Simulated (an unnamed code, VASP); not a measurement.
## Two plane-wave programs on SiGe3

Contents of INCAR:

```
SYSTEM = SiGe3
ALGO = Normal ; EDIFF = 1E-6
EDIFFG = -0.04 ; ENCUT = 600
GGA = PE ; IBRION = 2
ISIF = 3 ; ISMEAR = 0
LASPH = .TRUE. ; LCHARG = .FALSE.
LREAL = .FALSE. ; LWAVE = .FALSE.
NELM = 100 ; NSW = 90
PREC = Accurate ; SIGMA = 0.1
```

File KPOINTS:

```
k-points
0
G
  6 6 2
  0 0 0
```

File POSCAR:

```
SiGe3
1.0
    2.9559021900      0.0000000000      0.0000000000
    0.0000000000      2.9559021900      0.0000000000
    0.0000000000      0.0000000000      8.3605539500
Si Ge
1 3
Direct
    0.5000000000      0.5000000000      0.0000000000
    0.0000000000      0.0000000000      0.7500000000
    0.5000000000      0.5000000000      0.5000000000
    0.0000000000      0.0000000000      0.2500000000
```

Input for the unnamed code:

```yaml
crystal:
  lattice:
    - [2.95590219, 0.0, 0.0]
    - [0.0, 2.95590219, 0.0]
    - [0.0, 0.0, 8.36055395]
  atoms:
    - { symbol: Si, position: [0.5, 0.5, 0.0] }
    - { symbol: Ge, position: [0.0, 0.0, 0.75] }
    - { symbol: Ge, position: [0.5, 0.5, 0.5] }
    - { symbol: Ge, position: [0.0, 0.0, 0.25] }
basis:
  ecutwfc: 420
kpoints:
  mp_grid: { grid: [6, 6, 2] }
hamiltonian:
  xc: pbe
scf:
  occupations: { method: gaussian, width: 0.1 }
  lower_state_search: "off"
output:
  forces: true
  stress: true
  eigenvalues: true
relax:
  adjacent_minimum: "off"
  f_tol: 0.04
  max_steps: 70
  cell: { stress_tol: 0.4 }
```

Alike in both runs: task relaxation of cell and atoms; functional PBE; k mesh 6 × 6 × 2; occupations gaussian, width 0.1 eV; no spin polarisation.

|  | VASP | unnamed code |
| --- | --- | --- |
| version | VASP 6.6.1 | unnamed code |
| potentials or method | VASP PAW PBE potentials, release 64 (Si, Ge_d), cutoff 600 eV | scalar-relativistic, plane waves, PAW |
| valence electrons in the cell | 46 | 46 |

|  | VASP | unnamed code | unnamed code less VASP |
| --- | --- | --- | --- |
| gap on the k mesh at the Fermi level, each at its own relaxed structure (eV) | none | none | - |
| relaxed volume (Å³/atom) | 18.59 | 18.69 | +0.107 |
| relaxed length of the cell vector where the two differ most in proportion (Å) | 8.621 | 8.570 | -0.0502 |

A gap of «none» marks a metal or a gap that the smearing closes.

The k mesh is coarse, so the values compare programs but aren't converged. Noted on VASP's run: too few bands were computed for a metal, which may touch its energy and stress.

Time and hardware:

- unnamed code: 18 s of wall time on 1 thread of an Intel Xeon at 2.7 GHz, started by `dft run input.yaml --threads 1 --pin off --max-ram 2560MiB --backend cpu --events-out ev --progress --plain --runs-dir out`.

Each time is that of a single run on a shared host, so it is rough. The unnamed code's time covers its whole relaxation, of 7 steps. The unnamed code was a development build. These times show the scale of the cost.

Checking the settings:

The output of the VASP run above holds a warning:

```
Your highest band is occupied at some k-points! Unless you are
performing a calculation for an insulator or semiconductor, without
unoccupied bands, you have included TOO FEW BANDS!! Please increase
the parameter NBANDS in file INCAR to ensure that the highest band
is unoccupied at all k-points. It is always recommended to include
a few unoccupied bands to accelerate the convergence of
molecular-dynamics runs (even for insulators or semiconductors),
since the presence of unoccupied bands improves wavefunction
prediction and helps to suppress 'band-crossings'.
```

With 27 bands the highest one wasn't always empty. A run without an empty band can't tell whether further states should be occupied, and if they should, its results are off.

The run was repeated with this line in the INCAR, and nothing else changed:

```
NBANDS = 38
```

The warning no longer appears.

|  | first run | second run |
| --- | --- | --- |
| relaxed volume per atom (Å³) | 18.59 | 18.64 |
| relaxed length of the third cell vector (Å) | 8.621 | 8.634 |

Here the values hardly move, which could only be known by checking.

Both runs used VASP 6.6.1, the later one in a build with local bug fixes.
